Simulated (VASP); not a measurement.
The system is MgO.

```xyz
2
Lattice="2.9821 0.0000 0.0000 -1.4910 2.5826 0.0000 0.0000 0.0000 2.7601" Properties=species:S:1:pos:R:3 pbc="T T T"
Mg    0.0000    0.0000    0.0000
O     0.0000    1.7217    1.3800
```

This cell differs from its parent crystal: strain +0.015 along x and y, +0.030 along z.

Base run:

```yaml
Program: VASP 6.6.1
Functional: LDA
Potentials_or_basis: VASP PAW LDA potentials, release 64 (Mg, O)
Cutoff: 520 eV
k_mesh: 9 × 9 × 8
Occupations: gaussian, width 0.05 eV
Spin: no spin polarisation
```

Its results: band gap on the k mesh 2.52 eV, indirect (least direct gap 2.98 eV); pressure -17.3 GPa.

Problem. The run is repeated on the same cell with these changes: potentials or basis from VASP PAW LDA potentials, release 64 (Mg, O) to VASP PAW LDA potentials, release 64 (Mg_sv, O); cutoff from 520 eV to 600 eV; further incar settings from ALGO = Normal; EDIFF = 1e-06; NBANDS = 11 to ALGO = Normal; EDIFF = 1e-06; NBANDS = 15; valence electrons from 8 to 16. What comes out?

Solution. Band gap on the k mesh 2.55 eV, indirect (least direct gap 3.00 eV); pressure -15.9 GPa.

Caveats: the cutoff is under 1.25 times the usual one of these potentials, so pressure, stress and relaxed cells hold a basis-set (Pulay) error (some runs).

A k mesh can miss the band edges.

A closer look at the VASP input:

A setting needs another look in one of the VASP runs behind these results (MgO, LDA, 9×9×8 mesh, Mg_sv). ENCUT = 600 eV leaves little margin over the default cutoff (ENMAX) of the Mg_sv potential. An incomplete basis shows most in the stress, where it acts as a false pressure (Pulay stress), and so also in a relaxed cell. The usual choice for stresses is about 1.3 times the largest ENMAX.

So the calculation was run again with this line in the INCAR, all else as before:

```
ENCUT = 650
```

|  | first run | second run |
| --- | --- | --- |
| pressure (GPa) | -15.85 | -16.17 |
| gap on the k mesh (eV) | 2.55 | 2.55 |

With the change the pressure falls by 0.32 GPa. As far as this setting goes, the second run's values are the better ones. The other settings and the input cell are as before, and weren't tested.

Both runs used VASP 6.6.1, the later one in a build with local bug fixes that don't change this comparison. The second took 6.6 s on one core of an Intel Xeon 6975P-C, on a shared host.

Command line of the runs: `mpirun -np 1 vasp_std > vasp.out`
